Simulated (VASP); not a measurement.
# Cd (Fm-3m) in VASP: further runs, part 2 of 2

VASP 6.6.1. Earlier steps stand in the parts before.

### Step 3. Relaxation of cell and atoms, PBEsol

This run uses another cell than the first one, of 21.59 Å³/atom, 1.025 times its volume.

Input file INCAR:

```
SYSTEM = Cd
ALGO = Normal
EDIFF = 1E-7
EDIFFG = -0.02
ENCUT = 500
GGA = PS
GGA_COMPAT = .FALSE.
IBRION = 2
ISIF = 3
ISMEAR = -1
LASPH = .TRUE.
LCHARG = .FALSE.
LREAL = .FALSE.
LWAVE = .FALSE.
NELM = 120
NELMIN = 4
NSW = 80
PREC = Accurate
SIGMA = 0.1
```

Input file KPOINTS:

```
k-points
0
G
  6 6 6
  0 0 0
```

Input file POSCAR:

```
Cd
1.0
    4.4200000000      0.0000000000      0.0000000000
    0.0000000000      4.4200000000      0.0000000000
    0.0000000000      0.0000000000      4.4200000000
Cd
4
Direct
    0.0000000000      0.0000000000      0.0000000000
    0.0000000000      0.5000000000      0.5000000000
    0.5000000000      0.0000000000      0.5000000000
    0.5000000000      0.5000000000      0.0000000000
```

Potentials or basis: VASP PAW PBE potentials, release 64 (Cd).

Launch:

```sh
cat potpaw_PBE.64/Cd/POTCAR > POTCAR
mpirun -np 1 vasp_std > vasp.out
```

OUTCAR:

```text
SYSTEM = Cd
   EDIFF = 1E-7
   EDIFFG = -0.02
   ENCUT = 500
   GGA = PS
   IBRION = 2
   ISIF = 3
   ISMEAR = -1
   LASPH = .TRUE.
   LREAL = .FALSE.
   NELM = 120
   NELMIN = 4
   NSW = 80
   PREC = Accurate

 ion  position               nearest neighbor table
   1  0.000  0.000  0.000-   2 3.13   3 3.13   4 3.13   2 3.13   3 3.13   2 3.13   4 3.13   2 3.13
                             3 3.13   4 3.13   3 3.13   4 3.13
   2  0.000  0.500  0.500-   1 3.13   3 3.13   4 3.13   1 3.13   4 3.13   1 3.13   3 3.13   1 3.13
                             3 3.13   4 3.13   4 3.13   3 3.13
   3  0.500  0.000  0.500-   1 3.13   2 3.13   4 3.13   1 3.13   4 3.13   2 3.13   4 3.13   4 3.13
                             1 3.13   2 3.13   1 3.13   2 3.13
   4  0.500  0.500  0.000-   1 3.13   2 3.13   3 3.13   2 3.13   3 3.13   1 3.13   3 3.13   3 3.13
                             1 3.13   2 3.13   2 3.13   1 3.13

  LATTYP: Found a simple cubic cell.
 ALAT       =     4.4200000000

  Lattice vectors:

 A1 = (   4.4200000000,   0.0000000000,   0.0000000000)
 A2 = (   0.0000000000,   4.4200000000,   0.0000000000)
 A3 = (   0.0000000000,   0.0000000000,   4.4200000000)

Analysis of symmetry for initial positions (statically):
=====================================================================
 Subroutine PRICEL returns following result:

  LATTYP: Found a face centered cubic cell.
 ALAT       =     4.4200000000

  Lattice vectors:

 A1 = (   2.2100000000,  -2.2100000000,   0.0000000000)
 A2 = (   2.2100000000,   0.0000000000,   2.2100000000)
 A3 = (   0.0000000000,  -2.2100000000,   2.2100000000)

   4 primitive cells build up your supercell.

 Routine SETGRP: Setting up the symmetry group for a
 simple cubic supercell.

 Subroutine GETGRP returns: Found 48 space group operations
 (whereof 48 operations were pure point group operations)
 out of a pool of 48 trial point group operations.

The static configuration has the point symmetry O_h .

Analysis of symmetry for dynamics (positions and initial velocities):
=====================================================================
 Subroutine PRICEL returns following result:

  LATTYP: Found a face centered cubic cell.
 ALAT       =     4.4200000000

  Lattice vectors:

 A1 = (   2.2100000000,  -2.2100000000,   0.0000000000)
 A2 = (   2.2100000000,   0.0000000000,   2.2100000000)
 A3 = (   0.0000000000,  -2.2100000000,   2.2100000000)

   4 primitive cells build up your supercell.

 Routine SETGRP: Setting up the symmetry group for a
 simple cubic supercell.

[... 120 lines left out ...]
  Thomas-Fermi vector in A             =   2.473928
   LORBIT       =      0    0 simple, 1 ext, 2 COOP (PROOUT), +10 PAW based schemes
   GGA     = PS    functional components
   LHFCALC =     F    Hartree Fock is set to
   AEXX    =    0.0000 exact exchange contribution
   IVDW    =     0    specifies the selected vdW correction
   LEPSILON=     F    determine dielectric tensor
   LRPA    =     F    only Hartree local field effects (RPA)
 conjugate gradient relaxation of ions
 non-spin polarized calculation
  energy-cutoff  :      500.00
  volume of cell :       86.35
 maximum number of plane-waves:      2272
   NGX = 17   NGY = 17   NGZ = 17

--------------------------------------- Ionic step        1  -------------------------------------------

 number of electron      47.9999982 magnetization

 Free energy of the ion-electron system (eV)
  ---------------------------------------------------
  ext. energy  EPLUGINS =         0.00000000
  ---------------------------------------------------
  free energy    TOTEN  =        -4.73364201 eV

  energy without entropy =       -4.66974078  energy(sigma->0) =       -4.70169139

------------------------ aborting loop because EDIFF is reached ----------------------------------------

  FORCE on cell =-STRESS in cart. coord.  units (eV):
  Direction    XX          YY          ZZ          XY          YZ          ZX
  --------------------------------------------------------------------------------------
  -------------------------------------------------------------------------------------
  Total       -0.6358422     -0.6358422     -0.6358422     -0.0000000     -0.0000000     -0.0000000
  in kB      -11.7975844    -11.7975844    -11.7975844     -0.0000000     -0.0000000     -0.0000000
  external PRESSURE =     -11.7975844 kB  Pullay stress =       0.0000000 kB

 VOLUME and BASIS-vectors are now :
 -----------------------------------------------------------------------------
  energy-cutoff  :      500.00
  volume of cell :       86.35
      direct lattice vectors                 reciprocal lattice vectors
     4.420000000  0.000000000  0.000000000     0.226244344  0.000000000  0.000000000
     0.000000000  4.420000000  0.000000000     0.000000000  0.226244344  0.000000000
     0.000000000  0.000000000  4.420000000     0.000000000  0.000000000  0.226244344

 POSITION                                       TOTAL-FORCE (eV/Angst)
 -----------------------------------------------------------------------------------
      0.00000      0.00000      0.00000        -0.000000     -0.000000      0.000000
      0.00000      2.21000      2.21000         0.000000     -0.000000     -0.000000
      2.21000      0.00000      2.21000         0.000000      0.000000      0.000000
      2.21000      2.21000      0.00000        -0.000000     -0.000000     -0.000000
 -----------------------------------------------------------------------------------
    total drift:                                0.000000     -0.000000     -0.000000

  FREE ENERGIE OF THE ION-ELECTRON SYSTEM (eV)
  ---------------------------------------------------
  free  energy   TOTEN  =        -4.7336420067 eV

  energy  without entropy=       -4.6697407763  energy(sigma->0) =       -4.70169139

--------------------------------------- Ionic step        2  -------------------------------------------

 number of electron      47.9999977 magnetization

 Free energy of the ion-electron system (eV)
  ---------------------------------------------------
  ext. energy  EPLUGINS =         0.00000000
  ---------------------------------------------------
  free energy    TOTEN  =        -4.74091802 eV

  energy without entropy =       -4.67792495  energy(sigma->0) =       -4.70942149

 E-fermi :   2.8576     XC(G=0): -11.3463

 val. band max:        2.7511840168   @ k =   0.1667   0.1667   0.0000
 cond. band min:       2.8829093963   @ k =   0.5000   0.5000   0.3333
 fundamental gap:      0.1317253794
 Fermi energy:         2.8576339730

 k-point     1 :       0.0000    0.0000    0.0000
  band No.  band energies     occupation
      1      -6.9580      2.00000
      2      -6.9580      2.00000
      3      -6.9580      2.00000
      4      -6.8928      2.00000
      5      -6.8928      2.00000
      6      -6.8928      2.00000
[... 609 lines left out ...]
     27       1.6226      1.99999
     28       1.6226      1.99999

------------------------ aborting loop because EDIFF is reached ----------------------------------------

  FORCE on cell =-STRESS in cart. coord.  units (eV):
  Direction    XX          YY          ZZ          XY          YZ          ZX
  --------------------------------------------------------------------------------------
  -------------------------------------------------------------------------------------
  Total        0.0124618      0.0124618      0.0124618      0.0000000      0.0000000     -0.0000000
  in kB        0.2366217      0.2366217      0.2366217      0.0000000      0.0000000     -0.0000000
  external PRESSURE =       0.2366217 kB  Pullay stress =       0.0000000 kB

 VOLUME and BASIS-vectors are now :
 -----------------------------------------------------------------------------
  energy-cutoff  :      500.00
  volume of cell :       84.38
      direct lattice vectors                 reciprocal lattice vectors
     4.386104442  0.000000000 -0.000000000     0.227992747  0.000000000 -0.000000000
    -0.000000000  4.386104442  0.000000000    -0.000000000  0.227992747  0.000000000
     0.000000000 -0.000000000  4.386104442     0.000000000 -0.000000000  0.227992747

 POSITION                                       TOTAL-FORCE (eV/Angst)
 -----------------------------------------------------------------------------------
      4.38610      4.38610      0.00000        -0.000000      0.000000     -0.000000
     -0.00000      2.19305      2.19305        -0.000000      0.000000      0.000000
      2.19305      0.00000      2.19305         0.000000      0.000000     -0.000000
      2.19305      2.19305      4.38610         0.000000     -0.000000      0.000000
 -----------------------------------------------------------------------------------
    total drift:                                0.000000     -0.000000     -0.000000

  FREE ENERGIE OF THE ION-ELECTRON SYSTEM (eV)
  ---------------------------------------------------
  free  energy   TOTEN  =        -4.7409180244 eV

  energy  without entropy=       -4.6779249481  energy(sigma->0) =       -4.70942149

 reached required accuracy - stopping structural energy minimisation
```

OSZICAR:

```text
N       E                     dE             d eps       ncg     rms          rms(c)
DAV:   1     0.386013546703E+03    0.38601E+03   -0.25546E+04  1120   0.169E+03
[... 14 lines left out ...]
DAV:   1    -0.507777239540E+01   -0.34413E+00   -0.68773E+00  1120   0.274E+01    0.395E+00
DAV:   2    -0.476250508942E+01    0.31527E+00   -0.10084E+00  1120   0.109E+01    0.115E+00
DAV:   3    -0.474441700750E+01    0.18088E-01   -0.51819E-02  1156   0.200E+00    0.920E-01
DAV:   4    -0.474095699037E+01    0.34600E-02   -0.49196E-03  1132   0.479E-01    0.114E-01
DAV:   5    -0.474090036818E+01    0.56622E-04   -0.39523E-04  1128   0.197E-01    0.433E-02
DAV:   6    -0.474091803744E+01   -0.17669E-04   -0.22768E-05  1144   0.424E-02    0.428E-03
DAV:   7    -0.474091802442E+01    0.13014E-07   -0.55711E-07  1108   0.780E-03
   2 F= -.47409180E+01 E0= -.47094215E+01  d E =-.727602E-02
```

CONTCAR:

```text
Cd
   1.00000000000000
     4.3861044418346733    0.0000000000000000   -0.0000000000000000
    -0.0000000000000000    4.3861044418346733    0.0000000000000000
     0.0000000000000000   -0.0000000000000000    4.3861044418346733
  Cd
     4
Direct
     1.0000000000000000    1.0000000000000000    0.0000000000000000
     0.0000000000000000    0.5000000000000000    0.5000000000000000
     0.5000000000000000    0.0000000000000000    0.5000000000000000
     0.5000000000000000    0.5000000000000000    1.0000000000000000

  0.00000000E+00  0.00000000E+00  0.00000000E+00
  0.00000000E+00  0.00000000E+00  0.00000000E+00
  0.00000000E+00  0.00000000E+00  0.00000000E+00
  0.00000000E+00  0.00000000E+00  0.00000000E+00
```

It took 25 s on 1 thread of Intel Xeon 6975P-C (Granite Rapids), shared host; peak memory 0.19 GiB.

Results:

```
Free energy                            : -4.7409 eV
Relaxed volume                         : 21.09 Å³/atom
Relaxed cell                           : a = 4.386 Å, b = 4.386 Å, c = 4.386 Å, α = 90.00°, β = 90.00°, γ = 90.00°
Space group after relaxing (to 0.05 Å) : Fm-3m (No. 225)
Energy gained by relaxing              : 1.8 meV/atom
Ionic steps                            : 2
Pressure after relaxing                : 0.0 GPa
```

The path:
```
step  energy change (eV)  largest force (eV/Å)  pressure (GPa)  volume (Å³)
   1              0.0000                0.0000           -1.18        86.35
   2             -0.0073                0.0000            0.02        84.38
```

Final structure:
```yaml
crystal:
  lattice:
    - [4.38610, 0.00000, 0.00000]
    - [0.00000, 4.38610, 0.00000]
    - [0.00000, 0.00000, 4.38610]
  atoms:
    - { symbol: Cd, position: [0.00000, 0.00000, 0.00000] }
    - { symbol: Cd, position: [0.00000, 0.50000, 0.50000] }
    - { symbol: Cd, position: [0.50000, 0.00000, 0.50000] }
    - { symbol: Cd, position: [0.50000, 0.50000, 0.00000] }
```

Levels at points of the mesh, in eV from the Fermi level:
| k point | band 22 | band 23 | band 24 | band 25 | band 26 | band 27 |
| --- | --- | --- | --- | --- | --- | --- |
| (0.00, 0.00, 0.00) | -0.88 | -0.88 | -0.88 | 1.54 | 1.54 | 1.54 |
| (0.50, 0.00, 0.00) | -6.63 | 2.12 | 2.12 | 2.12 | 2.12 | 2.21 |
| (0.50, 0.50, 0.00) | -4.12 | -4.12 | -4.12 | 4.72 | 4.72 | 4.72 |
| (0.50, 0.50, 0.50) | -2.44 | -2.44 | -2.44 | -1.24 | -1.24 | -1.24 |

Caveat: the bands computed are all filled at some k points, so no gap is given; the PAW data sets were made with another functional, which shifts forces and pressure a little.

Follow-up:

There is a warning in the output of one of the VASP runs behind these results (Cd, PBEsol, 6×6×6 mesh):

```
Your highest band is occupied at some k-points! Unless you are
performing a calculation for an insulator or semiconductor, without
unoccupied bands, you have included TOO FEW BANDS!! Please increase
the parameter NBANDS in file INCAR to ensure that the highest band
is unoccupied at all k-points. It is always recommended to include
a few unoccupied bands to accelerate the convergence of
molecular-dynamics runs (even for insulators or semiconductors),
since the presence of unoccupied bands improves wavefunction
prediction and helps to suppress 'band-crossings'.
```

With 28 bands the highest one wasn't always empty. A run without an empty band can't tell whether further states should be occupied, and if they should, its results are off.

The run was repeated with this line in the INCAR, all else as before:

```
NBANDS = 40
```

The warning no longer appears.

|  | first run | second run |
| --- | --- | --- |
| energy per atom, σ → 0 (eV) | -1.1774 | -1.1774 |
| relaxed volume per atom (Å³) | 21.09 | 21.09 |
| relaxed length of the first cell vector (Å) | 4.386 | 4.386 |

Here the values hardly move, which could only be known by checking.

Both runs used VASP 6.6.1, the later one in a build with local bug fixes. The second took 42 s on one core of an Intel Xeon 6975P-C, on a shared host.
